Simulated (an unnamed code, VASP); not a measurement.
# GaN in two plane-wave programs, part 2 of 2

Wanted: the spread between two codes on one cell, functional and k mesh. The cell is taken from a series of runs on this material, whose earlier steps may have relaxed, scaled, displaced or heated it; both programs get it as it stands.

VASP 6.6.1 and the unnamed code.

So far: The starting structure; the unnamed code: G0W0 gap, HSE06 form with 75 % exact exchange, screening 0.2078 1/A.

## Step 3: VASP: G0W0 gap, HSE06 form with 75 % exact exchange, screening 0.2078 1/A

Level of this step: G0W0 on HSE06; plane waves and PAW (Ga_d_GW, N_GW) (VASP).

The same cell, functional and mesh now go to VASP, with its own data sets.

Lines of VASP's logs that name or quote its potential files are left out.

The run reads the wave functions of an earlier VASP run, which isn't shown here.

INCAR

```
SYSTEM = GaN
PREC = Accurate
ENCUT = 450
ISMEAR = 0
SIGMA = 0.01
LREAL = .FALSE.
LHFCALC = .TRUE.
AEXX = 0.25
GGA = PE
HFSCREEN = 0.2
LASPH = .TRUE.
NBANDS = 104
PRECFOCK = Fast
ALGO = EVGW0
NELMGW = 1
ENCUTGW = 150
NOMEGA = 64
NBANDSGW = 24
LWAVE = .FALSE.
LCHARG = .FALSE.
```

POSCAR

```
GaN
1.0
    0.0000000000      2.2535006075      2.2535006075
    2.2535006075      0.0000000000      2.2535006075
    2.2535006075      2.2535006075      0.0000000000
Ga N
1 1
Direct
    0.0000000000      0.0000000000      0.0000000000
    0.7500000000      0.7500000000      0.7500000000
```

KPOINTS

```
Automatic mesh
0
Gamma
8 8 8
0 0 0
```

Potentials, in the order of the species: Ga_d_GW and N_GW (PBE family, release 64).

Command:

```console
mpirun -np 8 vasp_std
```

Numbers of over 12 decimals in the logs are rounded to 6 here.

What it wrote:

```text
[banner, memory and clock lines left out]
running    8 mpi-ranks, on    1 nodes
 distrk:  each k-point on    8 cores,    1 groups
 distr:  one band on    1 cores,    8 groups

 POSCAR found type information on POSCAR GaN
 POSCAR found :  2 types and       2 ions
|                                                                             |
|           W    W    AA    RRRRR   N    N  II  N    N   GGGG   !!!           |
|           W    W   A  A   R    R  NN   N  II  NN   N  G    G  !!!           |
|           W    W  A    A  R    R  N N  N  II  N N  N  G       !!!           |
|           W WW W  AAAAAA  RRRRR   N  N N  II  N  N N  G  GGG   !            |
|           WW  WW  A    A  R   R   N   NN  II  N   NN  G    G                |
|           W    W  A    A  R    R  N    N  II  N    N   GGGG   !!!           |
|                                                                             |
|     For optimal performance we recommend to set                             |
|       NCORE = 2 up to number-of-cores-per-socket                            |
|     NCORE specifies how many cores store one orbital (NPAR=cpu/NCORE).      |
|     This setting can greatly improve the performance of VASP for DFT.       |
|     The default, NCORE=1 might be grossly inefficient on modern             |
|     multi-core architectures or massively parallel machines. Do your [...]  |
|     Unfortunately you need to use the default for GW and RPA                |
|     calculations (for HF NCORE is supported but not extensively tested      |
|     yet).                                                                   |
|                                                                             |

|                                                                             |
|           W    W    AA    RRRRR   N    N  II  N    N   GGGG   !!!           |
|           W    W   A  A   R    R  NN   N  II  NN   N  G    G  !!!           |
|           W    W  A    A  R    R  N N  N  II  N N  N  G       !!!           |
|           W WW W  AAAAAA  RRRRR   N  N N  II  N  N N  G  GGG   !            |
|           WW  WW  A    A  R   R   N   NN  II  N   NN  G    G                |
|           W    W  A    A  R    R  N    N  II  N    N   GGGG   !!!           |
|                                                                             |
|     The default for ENCUTGWSOFT is different in this version of VASP.       |
|     please manually set ENCUTGWSOFT =150 in the INCAR file.                 |
|                                                                             |

 LDA part: xc-table for (Slater+PW92), standard interpolation
 found WAVECAR, reading the header
 POSCAR, INCAR and KPOINTS ok, starting setup
 FFT: planning ... GRIDC
 FFT: planning ... GRID_SOFT
 FFT: planning ... GRID
 reading WAVECAR
 the WAVECAR file was read successfully
 initial charge from wavefunction

 The Fermi energy was updated, please check that it is located mid-gap
 values below the HOMO (VB) or above the LUMO (CB) will cause erroneous energies
 E-fermi :   5.7570

 calculate exact exchange contribution
 the WAVEDER file was read successfully
energies w=
    0.000    0.000    0.543    0.000    1.085    0.000    1.624    0.000
    2.160    0.000    2.691    0.000    3.217    0.000    3.736    0.000
    4.249    0.000    4.756    0.000    5.255    0.000    5.747    0.000
    6.233    0.000    6.712    0.000    7.185    0.000    7.653    0.000
    8.115    0.000    8.574    0.000    9.029    0.000    9.482    0.000
    9.932    0.000   10.383    0.000   10.833    0.000   11.285    0.000
   11.739    0.000   12.196    0.000   12.659    0.000   13.128    0.000
   13.604    0.000   14.090    0.000   14.586    0.000   15.096    0.000
   15.619    0.000   16.160    0.000   16.721    0.000   17.303    0.000
   17.911    0.000   18.548    0.000   19.218    0.000   19.926    0.000
   20.677    0.000   21.477    0.000   22.333    0.000   23.255    0.000
   24.253    0.000   25.338    0.000   26.528    0.000   27.838    0.000
   29.292    0.000   30.919    0.000   32.755    0.000   34.844    0.000
   37.246    0.000   40.042    0.000   43.339    0.000   47.286    0.000
   52.098    0.000   58.092    0.000   65.763    0.000   75.918    0.000
   89.979    0.000  110.700    0.000  144.211    0.000  207.465    0.000
 responsefunction array rank=     120
 LDA part: xc-table for (Slater+PW92), standard interpolation

 allocating   8 responsefunctions rank=   120
 shmem allocating  64 responsefunctions rank=   120
 response function shared by NCSHMEM nodes    1
 Doing            8  frequencies on each core in blocks of           64
NQ=   1    0.0000    0.0000    0.0000,
|.........|.........|.........|.........|.........|.........|.........|.........
 performed       1020000 updates of chi_q(r,r)
[... 14 lines left out ...]
|.........|.........|.........|.........|.........|.........|.........|.........
 performed       7596000 updates of chi_q(r,r)
 total number of BLAS operations        584.36 Gflops
NQ=   6    0.1250    0.1250    0.0000,
|.........|.........|.........|.........|.........|.........|.........|.........
 performed       9270000 updates of chi_q(r,r)
 total number of BLAS operations        710.38 Gflops
NQ=   7    0.2500    0.1250    0.0000,
|.........|.........|.........|.........|.........|.........|.........|.........
 performed      12002000 updates of chi_q(r,r)
 total number of BLAS operations        899.45 Gflops
NQ=   8    0.3750    0.1250    0.0000,
|.........|.........|.........|.........|.........|.........|.........|.........
 performed      14734000 updates of chi_q(r,r)
 total number of BLAS operations       1072.61 Gflops
NQ=   9    0.5000    0.1250    0.0000,
|.........|.........|.........|.........|.........|.........|.........|.........
 performed      17466000 updates of chi_q(r,r)
 total number of BLAS operations       1269.90 Gflops
NQ=  10   -0.3750    0.1250    0.0000,
|.........|.........|.........|.........|.........|.........|.........|.........
 performed      20198000 updates of chi_q(r,r)
 total number of BLAS operations       1467.19 Gflops
NQ=  11   -0.2500    0.1250    0.0000,
|.........|.........|.........|.........|.........|.........|.........|.........
 performed      22930000 updates of chi_q(r,r)
 total number of BLAS operations       1664.48 Gflops
NQ=  12   -0.1250    0.1250    0.0000,
|.........|.........|.........|.........|.........|.........|.........|.........
 performed      25183000 updates of chi_q(r,r)
 total number of BLAS operations       1827.17 Gflops
NQ=  13    0.2500    0.2500    0.0000,
|.........|.........|.........|.........|.........|.........|.........|.........
 performed      26857000 updates of chi_q(r,r)
 total number of BLAS operations       1963.80 Gflops
NQ=  14    0.3750    0.2500    0.0000,
|.........|.........|.........|.........|.........|.........|.........|.........
 performed      29589000 updates of chi_q(r,r)
 total number of BLAS operations       2148.82 Gflops
NQ=  15    0.5000    0.2500    0.0000,
|.........|.........|.........|.........|.........|.........|.........|.........
 performed      32321000 updates of chi_q(r,r)
 total number of BLAS operations       2354.51 Gflops
NQ=  16   -0.3750    0.2500    0.0000,
|.........|.........|.........|.........|.........|.........|.........|.........
 performed      35053000 updates of chi_q(r,r)
 total number of BLAS operations       2560.19 Gflops
NQ=  17   -0.2500    0.2500    0.0000,
|.........|.........|.........|.........|.........|.........|.........|.........
 performed      37306000 updates of chi_q(r,r)
 total number of BLAS operations       2716.10 Gflops
NQ=  18    0.3750    0.3750    0.0000,
|.........|.........|.........|.........|.........|.........|.........|.........
 performed      38980000 updates of chi_q(r,r)
 total number of BLAS operations       2829.47 Gflops
NQ=  19    0.5000    0.3750    0.0000,
|.........|.........|.........|.........|.........|.........|.........|.........
 performed      41712000 updates of chi_q(r,r)
 total number of BLAS operations       3035.15 Gflops
NQ=  20   -0.3750    0.3750    0.0000,
|.........|.........|.........|.........|.........|.........|.........|.........
 performed      43965000 updates of chi_q(r,r)
 total number of BLAS operations       3219.04 Gflops
NQ=  21    0.5000    0.5000    0.0000,
|.........|.........|.........|.........|.........|.........|.........|.........
 performed      45264000 updates of chi_q(r,r)
 total number of BLAS operations       3307.06 Gflops
NQ=  22    0.3750    0.2500    0.1250,
|.........|.........|.........|.........|.........|.........|.........|.........
 performed      48276000 updates of chi_q(r,r)
 total number of BLAS operations       3506.60 Gflops
NQ=  23    0.5000    0.2500    0.1250,
|.........|.........|.........|.........|.........|.........|.........|.........
 performed      51707000 updates of chi_q(r,r)
 total number of BLAS operations       3749.16 Gflops
NQ=  24   -0.3750    0.2500    0.1250,
|.........|.........|.........|.........|.........|.........|.........|.........
 performed      54539000 updates of chi_q(r,r)
 total number of BLAS operations       3957.99 Gflops
NQ=  25    0.5000    0.3750    0.1250,
|.........|.........|.........|.........|.........|.........|.........|.........
 performed      57551000 updates of chi_q(r,r)
 total number of BLAS operations       4189.41 Gflops
NQ=  26   -0.3750    0.3750    0.1250,
|.........|.........|.........|.........|.........|.........|.........|.........
 performed      60982000 updates of chi_q(r,r)
 total number of BLAS operations       4458.46 Gflops
NQ=  27   -0.2500    0.3750    0.1250,
|.........|.........|.........|.........|.........|.........|.........|.........
 performed      63814000 updates of chi_q(r,r)
 total number of BLAS operations       4662.96 Gflops
NQ=  28   -0.3750    0.5000    0.1250,
|.........|.........|.........|.........|.........|.........|.........|.........
 performed      66072000 updates of chi_q(r,r)
 total number of BLAS operations       4843.63 Gflops
NQ=  29   -0.2500    0.5000    0.2500,
|.........|.........|.........|.........|.........|.........|.........|.........
 performed      67726000 updates of chi_q(r,r)
 total number of BLAS operations       4975.97 Gflops
 resolving degeneracies of screened two electron integrals

 calculate QP shifts <psi_nk| G(iteration)W_0 |psi_nk>: iteration 1
 entering main loop
```

Parts of OUTCAR (step 3):

```text
ion  position               nearest neighbor table
   1  0.000  0.000  0.000-   2 1.95   2 1.95   2 1.95   2 1.95
   2  0.750  0.750  0.750-   1 1.95   1 1.95   1 1.95   1 1.95

  LATTYP: Found a face centered cubic cell.
 ALAT       =     4.5070012150

 Subroutine GETGRP returns: Found 24 space group operations
 (whereof 24 operations were pure point group operations)

The static configuration has the point symmetry T_d .

 Found     29 irreducible k-points:

   k-points           NKPTS =     29   k-points in BZ     NKDIM =    512   number of bands    NBANDS=    104

   dimension x,y,z NGX =    24 NGY =   24 NGZ =   24
   dimension x,y,z NGXF=    48 NGYF=   48 NGZF=   48

   ENCUT  =  450.0 eV  33.07 Ry    5.75 a.u.   5.51  5.51  5.51*2*pi/ulx,y,z

   NELECT =      18.0000    total number of electrons

  energy-cutoff  :      450.00
  volume of cell :       22.89
      direct lattice vectors                 reciprocal lattice vectors
     0.000000000  2.253500607  2.253500607    -0.221877020  0.221877020  0.221877020
     2.253500607  0.000000000  2.253500607     0.221877020 -0.221877020  0.221877020
     2.253500607  2.253500607  0.000000000     0.221877020  0.221877020 -0.221877020

 k-points in reciprocal lattice and weights: Automatic mesh
   0.00000000  0.00000000  0.00000000       0.002
   0.12500000  0.00000000  0.00000000       0.016
   0.25000000  0.00000000  0.00000000       0.016
   0.37500000  0.00000000  0.00000000       0.016
   0.50000000  0.00000000  0.00000000       0.008
   0.12500000  0.12500000  0.00000000       0.012
   0.25000000  0.12500000  0.00000000       0.047
   0.37500000  0.12500000  0.00000000       0.047
   0.50000000  0.12500000  0.00000000       0.047
[...]
-0.37500000  0.50000000  0.12500000       0.023
  -0.25000000  0.50000000  0.25000000       0.012

 E-fermi :   5.7570

 QP shifts <psi_nk| G(iteration)W_0 |psi_nk>: iteration 1
 for sc-GW calculations column KS-energies equals QP-energies in previous step
 and V_xc(KS)=  KS-energies - (<T + V_ion + V_H > + <T+V_H+V_ion>^1  + <V_x>^1)
 k-point   1 :       0.0000    0.0000    0.0000
  band No.  KS-energies  QP-energies   sigma(KS)   V_xc(KS)     V^pw_x(r,r')   Z            occupation Imag(sigma)
    ...
      6     -11.0488     -12.0457     -26.6098     -25.3152     -35.3509       0.7700       2.0000       0.1108
      7       4.2630       4.2072     -18.5457     -18.4757     -21.2701       0.7987       2.0000       0.0499
      8       4.2630       4.2072     -18.5457     -18.4757     -21.2701       0.7987       2.0000       0.0499
      9       4.2630       4.2072     -18.5457     -18.4757     -21.2701       0.7987       2.0000       0.0499
     10       7.2510       7.6682     -12.1677     -12.6706      -8.6850       0.8295       0.0000      -0.0382
     11      16.1976      16.5341     -10.1559     -10.5636      -5.2677       0.8252       0.0000      -0.0779
     12      16.1976      16.5341     -10.1559     -10.5636      -5.2677       0.8252       0.0000      -0.0779
     13      16.1976      16.5341     -10.1559     -10.5636      -5.2677       0.8252       0.0000      -0.0779
    ...

 k-point   2 :       0.1250    0.0000    0.0000
  band No.  KS-energies  QP-energies   sigma(KS)   V_xc(KS)     V^pw_x(r,r')   Z            occupation Imag(sigma)
    ...
      6     -11.0505     -12.0460     -26.6053     -25.3118     -35.3474       0.7696       2.0000       0.1113
      7       2.7045       2.5693     -17.3902     -17.2202     -20.1492       0.7954       2.0000       0.0540
      8       4.0896       4.0206     -18.4150     -18.3286     -21.1673       0.7981       2.0000       0.0504
      9       4.0896       4.0206     -18.4150     -18.3286     -21.1673       0.7981       2.0000       0.0504
     10       8.4036       8.8659     -12.8242     -13.3872      -9.3201       0.8211       0.0000      -0.0382
     11      15.4923      15.8575     -10.4089     -10.8528      -5.5582       0.8228       0.0000      -0.0772
     12      16.4607      16.7967     -10.2758     -10.6848      -5.3152       0.8213       0.0000      -0.0825
     13      16.4607      16.7967     -10.2758     -10.6848      -5.3152       0.8213       0.0000      -0.0825
    ...

 k-point   3 :       0.2500    0.0000    0.0000
  band No.  KS-energies  QP-energies   sigma(KS)   V_xc(KS)     V^pw_x(r,r')   Z            occupation Imag(sigma)
    ...
      6     -10.8121     -11.4528     -23.8742     -23.0325     -32.1845       0.7612       2.0000       0.3345
      7       0.1317      -0.0646     -16.5082     -16.2558     -19.9018       0.7777       2.0000       0.0786
      8       3.7029       3.6095     -18.1517     -18.0345     -20.9644       0.7965       2.0000       0.0518
      9       3.7029       3.6095     -18.1517     -18.0345     -20.9644       0.7965       2.0000       0.0518
     10       9.7385      10.1989     -12.2464     -12.8069      -8.2625       0.8214       0.0000      -0.0482
     11      14.6953      15.0973     -11.3206     -11.8184      -6.4456       0.8074       0.0000      -0.0800
     12      16.6807      16.9935     -10.3404     -10.7238      -5.3349       0.8159       0.0000      -0.0907
     13      16.6807      16.9935     -10.3404     -10.7238      -5.3349       0.8159       0.0000      -0.0907
    ...

 k-point   4 :       0.3750    0.0000    0.0000
  band No.  KS-energies  QP-energies   sigma(KS)   V_xc(KS)     V^pw_x(r,r')   Z            occupation Imag(sigma)
    ...
      6      -9.9440     -10.3444     -22.5319     -22.0037     -30.4872       0.7579       2.0000       0.4325
      7      -2.2087      -2.3923     -15.4451     -15.2016     -19.3567       0.7540       2.0000       0.1246
      8       3.3567       3.2457     -17.9383     -17.7987     -20.8012       0.7946       2.0000       0.0533
      9       3.3567       3.2457     -17.9383     -17.7987     -20.8012       0.7946       2.0000       0.0533
     10      10.2865      10.7238     -11.4321     -11.9603      -7.2778       0.8280       0.0000      -0.0525
     11      14.6151      14.9899     -12.1769     -12.6531      -7.0903       0.7870       0.0000      -0.0903
     12      16.3855      16.6708     -10.2058     -10.5540      -5.3193       0.8194       0.0000      -0.0889
     13      16.3855      16.6708     -10.2058     -10.5540      -5.3193       0.8194       0.0000      -0.0889
    ...

[... 4 further parts left out ...]
```

The PAW data sets were made with PBE, which is usual practice but a small mismatch for other functionals.

## Step 4: Comparison

Known differences besides the potentials themselves: exact exchange at q = 0 is treated differently, which shows on coarse meshes; VASP keeps PBE cores, the unnamed code makes them for the functional; fixed occupations in the unnamed code, narrow Gaussian smearing in VASP; the cutoff is 420 eV in the unnamed code and 450 eV in VASP; the unnamed code integrates over frequency by contour deformation, VASP on a grid of NOMEGA points; the unnamed code's G0W0 levels solve the quasiparticle equation, VASP's are linearised. Total energies have different zeros and are not compared.

The two programs side by side:

| quantity | unnamed code | VASP | difference |
| --- | --- | --- | --- |
| G0W0 gap on the mesh (eV) | 4.51 | 3.46 | +1.04 |
| Kohn-Sham gap under it (eV) | 5.78 | 2.99 | +2.79 |

## Step 5: What came out

```json
{
 "difference in G0W0 gap on the mesh (G0W0 gap, HSE06 form with 75 % exact exchange, screening 0.2078 1/A)": "1.0 eV"
}
```

The difference in G0W0 gap on the mesh is 1.0 eV (G0W0 gap, HSE06 form with 75 % exact exchange, screening 0.2078 1/A). What causes the difference of the G0W0 gap, HSE06 form with 75 % exact exchange, screening 0.2078 1/A pair stays open here. How closely two codes agree says nothing of how well the functional describes the real material.

## Correction: the share of exact exchange, and the frequency grid

The two programs did not start from the same functional. The comparison was meant to have 75 % exact exchange, as the headings say and as the unnamed code was given, but the INCAR of VASP's run of step 3 has AEXX = 0.25. That is a valid input, so VASP had no reason to object, and the first comparison says nothing about the programs. The ground state, the empty bands and the GW step all have to be run again with the right share.

The frequency grid is coarse too. The input set NOMEGA = 64 and nothing else about the grid, which reaches 207 eV with a spacing of 0.45 eV near 10 eV. A coarse grid also brings a wide broadening, because the default CSHIFT goes as OMEGAMAX/NOMEGA, and that shifts the quasiparticle levels.

The rerun takes more frequencies, sets the end of the grid's dense part (OMEGAMAX), and fixes CSHIFT so that grid and broadening can be tested one at a time. After a fresh ground state and empty bands, the GW step runs with these changes:

```diff
-AEXX = 0.25
+AEXX = 0.75
-HFSCREEN = 0.2
+HFSCREEN = 0.2078
-NOMEGA = 64
+NOMEGA = 384
+MAXMEM = 1400
+OMEGAMAX = 30
+CSHIFT = 0.2
```

MAXMEM only caps each rank's memory. Started by `mpirun -np 13 vasp_std`, it gives these band edges in OUTCAR:

```text
 k-point   1 :       0.0000    0.0000    0.0000
  band No.  KS-energies  QP-energies   sigma(KS)   V_xc(KS)     V^pw_x(r,r')   Z            occupation Imag(sigma)
    ...
      9       2.4628       3.6896     -18.7220     -20.1760     -21.2655       0.8438       2.0000       0.0086
     10       8.2714       8.2172     -11.2708     -11.2084      -7.8094       0.8687       0.0000      -0.0284
```

All runs of the test:

| run | NOMEGA | OMEGAMAX (eV) | CSHIFT (eV) | spacing near 10 eV (eV) | gap (eV) |
| --- | --- | --- | --- | --- | --- |
| first run | 64 | default | default | 0.45 | 3.461 |
| with AEXX mended | 64 | default | default | 0.54 | 4.536 |
| test | 192 | 30 | 0.4 | 0.30 | 4.537 |
| test | 192 | 30 | 0.2 | 0.30 | 4.527 |
| rerun | 384 | 30 | 0.2 | 0.15 | 4.528 |

Doubling the grid from 192 to 384 points moves the gap by 1 meV. Halving the broadening from 0.4 to 0.2 eV moves it by 10 meV. The rerun is thus converged in the frequency integration to about 0.02 eV. The first run was on 8 MPI ranks of Intel Xeon Platinum 8488C (Sapphire Rapids), shared host. The new runs used another build of VASP 6.6.1, on 13 MPI ranks of AMD EPYC (Zen 3) in a virtual machine, shared host.

The quasiparticle gap on this mesh is 4.53 eV, not 3.46 eV: the first set-up put it 1.07 eV (24 %) too low. The reruns keep the bands, response cutoff and k mesh of the first, so they say nothing about convergence in those.

Beside the unnamed code, whose run is unchanged:

| quantity (eV) | unnamed code | VASP, first | VASP, rerun | difference, first | difference, rerun |
| --- | --- | --- | --- | --- | --- |
| G0W0 gap | 4.51 | 3.46 | 4.53 | +1.04 | -0.02 |
| starting gap | 5.78 | 2.99 | 5.81 | +2.79 | -0.03 |

The two programs' G0W0 gaps were 1.04 eV apart, and now are 0.02 eV apart. Most of the first difference came from VASP's set-up.

[Lines on the potential files, build, host, timing and source positions are cut from VASP's logs without a mark.]

[Logs are printed without paths, hosts, clocks, repeated set-up lines and the standing remarks that a program may print on its own settings, such as how far it seeks lower states.]

[Hosts, paths, dates, database ids (printed as entryN), source tags and the programs' standing remarks are cut or masked in the printed files.]

[VASP runs that did not converge can be left out without a line of their own.]
